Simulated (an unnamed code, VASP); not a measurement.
# Cross-check of SiO2 (Stishovite) between VASP and the unnamed code

Wanted: the spread between two codes on one cell, functional and k mesh. The cell is taken from a series of runs on this material, whose earlier steps may have relaxed, scaled, displaced or heated it; both programs get it as it stands.

Calculated with the unnamed code; plane waves, with VASP 6.6.1 beside it; G0W0 gap at PBE0 form with 40 % exact exchange.

## (1) The structure

Symmetry: P4_2/mnm, No. 136, tetragonal system. Conventional cell: a = 4.177 Å, b = 4.177 Å, c = 2.665 Å, α = 90.00°, β = 90.00°, γ = 90.00°. Nearest to Si lie 6 O at 1.76 to 1.81 Å. O has 3 Si at 1.76 to 1.81 Å nearest. Farther neighbours and most contacts between anions are not listed.

## (2) VASP: G0W0 gap, PBE0 form with 40 % exact exchange

Quasiparticle shifts depend on high empty states and on the cores, so they are the hardest test of two PAW sets.

Lines of VASP's logs that name or quote its potential files are left out.

The run reads the wave functions of an earlier VASP run, which isn't shown here.

File INCAR:

```
SYSTEM = SiO2
PREC = Accurate
ENCUT = 440
ISMEAR = 0
SIGMA = 0.01
LREAL = .FALSE.
LHFCALC = .TRUE.
AEXX = 0.25
GGA = PE
LASPH = .TRUE.
NBANDS = 216
PRECFOCK = Fast
ALGO = EVGW0
NELMGW = 1
ENCUTGW = 150
NOMEGA = 64
NBANDSGW = 24
LWAVE = .FALSE.
LCHARG = .FALSE.
```

File POSCAR:

```
SiO2
1.0
    4.1773000000      0.0000000000      0.0000000000
    0.0000000000      4.1773000000      0.0000000000
    0.0000000000      0.0000000000      2.6652000000
Si O
2 4
Direct
    0.0000000000      0.0000000000      0.0000000000
    0.5000000000      0.5000000000      0.5000000000
    0.3059000000      0.3059000000      0.0000000000
    0.1941000000      0.8059000000      0.5000000000
    0.6941000000      0.6941000000      0.0000000000
    0.8059000000      0.1941000000      0.5000000000
```

File KPOINTS:

```
Automatic mesh
0
Gamma
4 4 6
0 0 0
```

Potentials, in the order of the species: Si_GW and O_GW (PBE family, release 64).

Command:

```console
> mpirun -np 8 vasp_std
```

Numbers of over 12 decimals in the logs are rounded to 6 here.

What it wrote:

```text
[banner, memory and clock lines left out]
running    8 mpi-ranks, on    1 nodes
 distrk:  each k-point on    8 cores,    1 groups
 distr:  one band on    1 cores,    8 groups

 POSCAR found type information on POSCAR SiO
 POSCAR found :  2 types and       6 ions
|                                                                             |
|           W    W    AA    RRRRR   N    N  II  N    N   GGGG   !!!           |
|           W    W   A  A   R    R  NN   N  II  NN   N  G    G  !!!           |
|           W    W  A    A  R    R  N N  N  II  N N  N  G       !!!           |
|           W WW W  AAAAAA  RRRRR   N  N N  II  N  N N  G  GGG   !            |
|           WW  WW  A    A  R   R   N   NN  II  N   NN  G    G                |
|           W    W  A    A  R    R  N    N  II  N    N   GGGG   !!!           |
|                                                                             |
|     For optimal performance we recommend to set                             |
|       NCORE = 2 up to number-of-cores-per-socket                            |
|     NCORE specifies how many cores store one orbital (NPAR=cpu/NCORE).      |
|     This setting can greatly improve the performance of VASP for DFT.       |
|     The default, NCORE=1 might be grossly inefficient on modern             |
|     multi-core architectures or massively parallel machines. Do your [...]  |
|     Unfortunately you need to use the default for GW and RPA                |
|     calculations (for HF NCORE is supported but not extensively tested      |
|     yet).                                                                   |
|                                                                             |

|                                                                             |
|           W    W    AA    RRRRR   N    N  II  N    N   GGGG   !!!           |
|           W    W   A  A   R    R  NN   N  II  NN   N  G    G  !!!           |
|           W    W  A    A  R    R  N N  N  II  N N  N  G       !!!           |
|           W WW W  AAAAAA  RRRRR   N  N N  II  N  N N  G  GGG   !            |
|           WW  WW  A    A  R   R   N   NN  II  N   NN  G    G                |
|           W    W  A    A  R    R  N    N  II  N    N   GGGG   !!!           |
|                                                                             |
|     The default for ENCUTGWSOFT is different in this version of VASP.       |
|     please manually set ENCUTGWSOFT =150 in the INCAR file.                 |
|                                                                             |

 LDA part: xc-table for (Slater+PW92), standard interpolation
 found WAVECAR, reading the header
 POSCAR, INCAR and KPOINTS ok, starting setup
 FFT: planning ... GRIDC
 FFT: planning ... GRID_SOFT
 FFT: planning ... GRID
 reading WAVECAR
 the WAVECAR file was read successfully
 initial charge from wavefunction

 The Fermi energy was updated, please check that it is located mid-gap
 values below the HOMO (VB) or above the LUMO (CB) will cause erroneous energies
 E-fermi :  10.4083

 calculate exact exchange contribution
 the WAVEDER file was read successfully
energies w=
    0.000    0.000    0.800    0.000    1.599    0.000    2.394    0.000
    3.183    0.000    3.967    0.000    4.741    0.000    5.508    0.000
    6.264    0.000    7.010    0.000    7.746    0.000    8.472    0.000
    9.188    0.000    9.894    0.000   10.591    0.000   11.281    0.000
   11.963    0.000   12.639    0.000   13.309    0.000   13.977    0.000
   14.641    0.000   15.305    0.000   15.969    0.000   16.634    0.000
   17.304    0.000   17.978    0.000   18.660    0.000   19.351    0.000
   20.054    0.000   20.769    0.000   21.501    0.000   22.252    0.000
   23.024    0.000   23.822    0.000   24.648    0.000   25.507    0.000
   26.403    0.000   27.342    0.000   28.329    0.000   29.372    0.000
   30.479    0.000   31.658    0.000   32.921    0.000   34.279    0.000
   35.750    0.000   37.351    0.000   39.104    0.000   41.035    0.000
   43.179    0.000   45.578    0.000   48.283    0.000   51.362    0.000
   54.904    0.000   59.025    0.000   63.885    0.000   69.703    0.000
   76.796    0.000   85.632    0.000   96.940    0.000  111.909    0.000
  132.635    0.000  163.180    0.000  212.578    0.000  305.819    0.000
 responsefunction array rank=     208
 LDA part: xc-table for (Slater+PW92), standard interpolation

 allocating   8 responsefunctions rank=   208
 shmem allocating  64 responsefunctions rank=   208
 response function shared by NCSHMEM nodes    1
 Doing            8  frequencies on each core in blocks of           64
NQ=   1    0.0000    0.0000    0.0000,
|.........|.........|.........|.........|.........|.........|.........|.........
 performed        863000 updates of chi_q(r,r)
 total number of BLAS operations        246.68 Gflops
NQ=   2    0.2500    0.0000    0.0000,
|.........|.........|.........|.........|.........|.........|.........|.........
 performed       2223000 updates of chi_q(r,r)
 total number of BLAS operations        656.43 Gflops
NQ=   3    0.5000    0.0000    0.0000,
|.........|.........|.........|.........|.........|.........|.........|.........
 performed       3252000 updates of chi_q(r,r)
 total number of BLAS operations        972.71 Gflops
NQ=   4    0.2500    0.2500    0.0000,
|.........|.........|.........|.........|.........|.........|.........|.........
 performed       4384000 updates of chi_q(r,r)
 total number of BLAS operations       1306.79 Gflops
NQ=   5    0.5000    0.2500    0.0000,
|.........|.........|.........|.........|.........|.........|.........|.........
 performed       5744000 updates of chi_q(r,r)
 total number of BLAS operations       1742.27 Gflops
NQ=   6    0.5000    0.5000    0.0000,
|.........|.........|.........|.........|.........|.........|.........|.........
 performed       6607000 updates of chi_q(r,r)
 total number of BLAS operations       2029.67 Gflops
NQ=   7    0.0000    0.0000    0.1667,
|.........|.........|.........|.........|.........|.........|.........|.........
 performed       7677000 updates of chi_q(r,r)
 total number of BLAS operations       2362.06 Gflops
NQ=   8    0.2500    0.0000    0.1667,
|.........|.........|.........|.........|.........|.........|.........|.........
 performed       9286000 updates of chi_q(r,r)
 total number of BLAS operations       2836.79 Gflops
NQ=   9    0.5000    0.0000    0.1667,
|.........|.........|.........|.........|.........|.........|.........|.........
 performed      10646000 updates of chi_q(r,r)
 total number of BLAS operations       3229.81 Gflops
NQ=  10    0.2500    0.2500    0.1667,
|.........|.........|.........|.........|.........|.........|.........|.........
 performed      12089000 updates of chi_q(r,r)
 total number of BLAS operations       3682.65 Gflops
NQ=  11    0.5000    0.2500    0.1667,
|.........|.........|.........|.........|.........|.........|.........|.........
 performed      13698000 updates of chi_q(r,r)
 total number of BLAS operations       4187.51 Gflops
NQ=  12    0.5000    0.5000    0.1667,
|.........|.........|.........|.........|.........|.........|.........|.........
 performed      14768000 updates of chi_q(r,r)
 total number of BLAS operations       4516.53 Gflops
NQ=  13    0.0000    0.0000    0.3333,
|.........|.........|.........|.........|.........|.........|.........|.........
 performed      15838000 updates of chi_q(r,r)
 total number of BLAS operations       4862.56 Gflops
NQ=  14    0.2500    0.0000    0.3333,
|.........|.........|.........|.........|.........|.........|.........|.........
 performed      17447000 updates of chi_q(r,r)
 total number of BLAS operations       5327.44 Gflops
NQ=  15    0.5000    0.0000    0.3333,
|.........|.........|.........|.........|.........|.........|.........|.........
 performed      18807000 updates of chi_q(r,r)
 total number of BLAS operations       5754.27 Gflops
NQ=  16    0.2500    0.2500    0.3333,
|.........|.........|.........|.........|.........|.........|.........|.........
 performed      20250000 updates of chi_q(r,r)
 total number of BLAS operations       6175.65 Gflops
NQ=  17    0.5000    0.2500    0.3333,
|.........|.........|.........|.........|.........|.........|.........|.........
 performed      21859000 updates of chi_q(r,r)
 total number of BLAS operations       6650.38 Gflops
NQ=  18    0.5000    0.5000    0.3333,
|.........|.........|.........|.........|.........|.........|.........|.........
 performed      22929000 updates of chi_q(r,r)
 total number of BLAS operations       6966.11 Gflops
NQ=  19    0.0000    0.0000    0.5000,
|.........|.........|.........|.........|.........|.........|.........|.........
 performed      23792000 updates of chi_q(r,r)
 total number of BLAS operations       7215.41 Gflops
NQ=  20    0.2500    0.0000    0.5000,
|.........|.........|.........|.........|.........|.........|.........|.........
 performed      25152000 updates of chi_q(r,r)
 total number of BLAS operations       7650.89 Gflops
NQ=  21    0.5000    0.0000    0.5000,
|.........|.........|.........|.........|.........|.........|.........|.........
 performed      26181000 updates of chi_q(r,r)
 total number of BLAS operations       7980.21 Gflops
NQ=  22    0.2500    0.2500    0.5000,
|.........|.........|.........|.........|.........|.........|.........|.........
 performed      27313000 updates of chi_q(r,r)
 total number of BLAS operations       8307.36 Gflops
NQ=  23    0.5000    0.2500    0.5000,
|.........|.........|.........|.........|.........|.........|.........|.........
 performed      28673000 updates of chi_q(r,r)
 total number of BLAS operations       8692.16 Gflops
NQ=  24    0.5000    0.5000    0.5000,
|.........|.........|.........|.........|.........|.........|.........|.........
 performed      29536000 updates of chi_q(r,r)
 total number of BLAS operations       8906.08 Gflops
 resolving degeneracies of screened two electron integrals

 calculate QP shifts <psi_nk| G(iteration)W_0 |psi_nk>: iteration 1
 entering main loop
```

From OUTCAR (step 2):

```text
ion  position               nearest neighbor table
   1  0.000  0.000  0.000-   4 1.76   6 1.76   4 1.76   6 1.76   5 1.81   3 1.81
   2  0.500  0.500  0.500-   3 1.76   5 1.76   3 1.76   5 1.76   4 1.81   6 1.81
   3  0.306  0.306  0.000-   2 1.76   2 1.76   1 1.81
   4  0.194  0.806  0.500-   1 1.76   1 1.76   2 1.81
   5  0.694  0.694  0.000-   2 1.76   2 1.76   1 1.81
   6  0.806  0.194  0.500-   1 1.76   1 1.76   2 1.81

  LATTYP: Found a simple tetragonal cell.
 ALAT       =     4.1773000000
 C/A-ratio  =     0.6380197735

 Subroutine GETGRP returns: Found 16 space group operations
 (whereof  8 operations were pure point group operations)

The static configuration has the point symmetry D_2h.
 The point group associated with its full space group is D_4h.

 Found     24 irreducible k-points:

   k-points           NKPTS =     24   k-points in BZ     NKDIM =     96   number of bands    NBANDS=    216

   dimension x,y,z NGX =    30 NGY =   30 NGZ =   18
   dimension x,y,z NGXF=    60 NGYF=   60 NGZF=   36

   ENCUT  =  440.0 eV  32.34 Ry    5.69 a.u.   7.14  7.14  4.56*2*pi/ulx,y,z

   NELECT =      32.0000    total number of electrons

  energy-cutoff  :      440.00
  volume of cell :       46.51
      direct lattice vectors                 reciprocal lattice vectors
     4.177300000  0.000000000  0.000000000     0.239389079  0.000000000  0.000000000
     0.000000000  4.177300000  0.000000000     0.000000000  0.239389079  0.000000000
     0.000000000  0.000000000  2.665200000     0.000000000  0.000000000  0.375206363

 k-points in reciprocal lattice and weights: Automatic mesh
   0.00000000  0.00000000  0.00000000       0.010
   0.25000000  0.00000000  0.00000000       0.042
   0.50000000  0.00000000  0.00000000       0.021
   0.25000000  0.25000000  0.00000000       0.042
   0.50000000  0.25000000  0.00000000       0.042
   0.50000000  0.50000000  0.00000000       0.010
   0.00000000  0.00000000  0.16666667       0.021
   0.25000000  0.00000000  0.16666667       0.083
   0.50000000  0.00000000  0.16666667       0.042
[...]
0.50000000  0.25000000  0.50000000       0.042
   0.50000000  0.50000000  0.50000000       0.010

 E-fermi :  10.4083

 QP shifts <psi_nk| G(iteration)W_0 |psi_nk>: iteration 1
 for sc-GW calculations column KS-energies equals QP-energies in previous step
 and V_xc(KS)=  KS-energies - (<T + V_ion + V_H > + <T+V_H+V_ion>^1  + <V_x>^1)
 k-point   1 :       0.0000    0.0000    0.0000
  band No.  KS-energies  QP-energies   sigma(KS)   V_xc(KS)     V^pw_x(r,r')   Z            occupation Imag(sigma)
    ...
     13       3.7473       3.5418     -22.0515     -21.8085     -25.5976       0.8457       2.0000       0.0578
     14       5.3340       5.2643     -22.6772     -22.5945     -26.6088       0.8421       2.0000       0.0604
     15       5.3340       5.2643     -22.6772     -22.5945     -26.6088       0.8421       2.0000       0.0604
     16       6.1526       6.1228     -22.8762     -22.8406     -27.0826       0.8392       2.0000       0.0638
     17      14.6640      15.5620     -13.6259     -14.6608      -9.6645       0.8677       0.0000      -0.0530
     18      15.6789      16.2883      -9.9609     -10.6525      -5.8037       0.8813       0.0000      -0.0569
     19      17.5797      18.2667     -11.0794     -11.8647      -6.7845       0.8749       0.0000      -0.0598
     20      17.5797      18.2667     -11.0794     -11.8647      -6.7845       0.8749       0.0000      -0.0598
    ...

 k-point   2 :       0.2500    0.0000    0.0000
  band No.  KS-energies  QP-energies   sigma(KS)   V_xc(KS)     V^pw_x(r,r')   Z            occupation Imag(sigma)
    ...
     13       3.7833       3.5899     -22.1647     -21.9360     -25.7420       0.8456       2.0000       0.0580
     14       4.0489       3.8551     -21.8683     -21.6374     -25.8618       0.8392       2.0000       0.0641
     15       5.2097       5.1254     -22.5968     -22.4966     -26.5679       0.8412       2.0000       0.0612
     16       5.6779       5.5995     -22.5178     -22.4245     -26.6870       0.8396       2.0000       0.0637
     17      15.5818      16.5387     -13.7922     -14.8966      -9.8124       0.8664       0.0000      -0.0547
     18      16.2452      16.9081     -10.3275     -11.0822      -6.1318       0.8785       0.0000      -0.0578
     19      17.7701      18.4841     -11.2845     -12.1025      -6.9646       0.8729       0.0000      -0.0605
     20      17.7757      18.4306     -11.0019     -11.7499      -6.7675       0.8754       0.0000      -0.0589
    ...

 k-point   3 :       0.5000    0.0000    0.0000
  band No.  KS-energies  QP-energies   sigma(KS)   V_xc(KS)     V^pw_x(r,r')   Z            occupation Imag(sigma)
    ...
     13       3.5499       3.3413     -22.0987     -21.8517     -25.7121       0.8446       2.0000       0.0587
     14       3.5499       3.3413     -22.0987     -21.8517     -25.7121       0.8446       2.0000       0.0587
     15       5.0685       4.9525     -22.3433     -22.2051     -26.4360       0.8392       2.0000       0.0635
     16       5.0685       4.9525     -22.3433     -22.2051     -26.4360       0.8392       2.0000       0.0635
     17      16.8897      17.8157     -12.8640     -13.9347      -8.7040       0.8649       0.0000      -0.0589
     18      16.8897      17.8157     -12.8640     -13.9347      -8.7040       0.8649       0.0000      -0.0589
     19      18.1825      18.8752     -10.9760     -11.7692      -6.6419       0.8734       0.0000      -0.0610
     20      18.1825      18.8752     -10.9760     -11.7692      -6.6419       0.8734       0.0000      -0.0610
    ...

 k-point   4 :       0.2500    0.2500    0.0000
  band No.  KS-energies  QP-energies   sigma(KS)   V_xc(KS)     V^pw_x(r,r')   Z            occupation Imag(sigma)
    ...
     13       3.5627       3.3279     -21.6457     -21.3650     -25.7767       0.8365       2.0000       0.0684
     14       3.6761       3.4756     -22.1353     -21.8979     -25.7309       0.8448       2.0000       0.0583
     15       4.6716       4.5142     -22.1591     -21.9716     -26.2369       0.8391       2.0000       0.0636
     16       5.3290       5.2223     -22.3480     -22.2208     -26.4688       0.8388       2.0000       0.0634
     17      15.8634      16.7360     -12.4886     -13.4910      -8.3966       0.8705       0.0000      -0.0563
     18      16.7673      17.5864     -11.9278     -12.8693      -7.7384       0.8699       0.0000      -0.0589
     19      17.7578      18.4182     -10.9061     -11.6601      -6.6294       0.8759       0.0000      -0.0595
     20      18.5967      19.3668     -11.5129     -12.3988      -7.1739       0.8693       0.0000      -0.0621
    ...

[... 4 further parts left out ...]
```

## Correction: the share of exact exchange, and the frequency grid

The two programs did not start from the same functional. The comparison was meant to have 40 % exact exchange, as the headings say and as the unnamed code was given, but the INCAR of VASP's run of step 2 has AEXX = 0.25. That is a valid input, so VASP had no reason to object, and the first comparison says nothing about the programs. The ground state, the empty bands and the GW step all have to be run again with the right share.

The frequency grid is coarse too. NOMEGA = 64 has to cover frequencies up to 306 eV, and near 10 eV its points are 0.70 eV apart. A coarse grid also brings a wide broadening, because the default CSHIFT goes as OMEGAMAX/NOMEGA, and that shifts the quasiparticle levels.

The rerun takes more frequencies, sets the end of the grid's dense part (OMEGAMAX), and fixes CSHIFT so that grid and broadening can be tested one at a time. After a fresh ground state and empty bands, the GW step runs with these changes:

```diff
-AEXX = 0.25
+AEXX = 0.4
-NOMEGA = 64
+NOMEGA = 384
+MAXMEM = 1400
+OMEGAMAX = 30
+CSHIFT = 0.2
```

MAXMEM only caps each rank's memory. Started by `mpirun -np 12 vasp_std`, it gives these band edges in OUTCAR:

```text
 k-point   1 :       0.0000    0.0000    0.0000
  band No.  KS-energies  QP-energies   sigma(KS)   V_xc(KS)     V^pw_x(r,r')   Z            occupation Imag(sigma)
    ...
     16       5.0454       5.8134     -23.0452     -23.9431     -27.1006       0.8553       2.0000       0.0186
     17      15.3359      15.7844     -13.3659     -13.8747      -9.4992       0.8815       0.0000      -0.0216
```

One finer run alone wouldn't show convergence, so it is part of a series:

| run | NOMEGA | OMEGAMAX (eV) | CSHIFT (eV) | spacing near 10 eV (eV) | gap (eV) |
| --- | --- | --- | --- | --- | --- |
| first run | 64 | default | default | 0.70 | 9.439 |
| with AEXX mended | 64 | default | default | 0.75 | 9.980 |
| test | 192 | 30 | 0.4 | 0.31 | 9.977 |
| test | 192 | 30 | 0.2 | 0.31 | 9.971 |
| rerun | 384 | 30 | 0.2 | 0.15 | 9.971 |

Doubling the grid from 192 to 384 points moves the gap by under 1 meV. Halving the broadening from 0.4 to 0.2 eV moves it by 6 meV. That leaves about 0.02 eV of doubt from the frequency integration. The first run was on 8 MPI ranks of Intel Xeon 6975P-C (Granite Rapids), shared host. The new runs used another build of VASP 6.6.1, on 12 MPI ranks of AMD EPYC (Zen 3) in a virtual machine, shared host.

The quasiparticle gap on this mesh is 9.97 eV, not 9.44 eV: the first set-up put it 0.53 eV (5 %) too low. The reruns keep the bands, response cutoff and k mesh of the first, so they say nothing about convergence in those.

(Continued in part 2 of 2.)

[Lines on the potential files, build, host, timing and source positions are cut from VASP's logs without a mark.]

[Logs are printed without paths, hosts, clocks, repeated set-up lines and the standing remarks that a program may print on its own settings, such as how far it seeks lower states.]

[Hosts, paths, dates, database ids (printed as entryN), source tags and the programs' standing remarks are cut or masked in the printed files.]
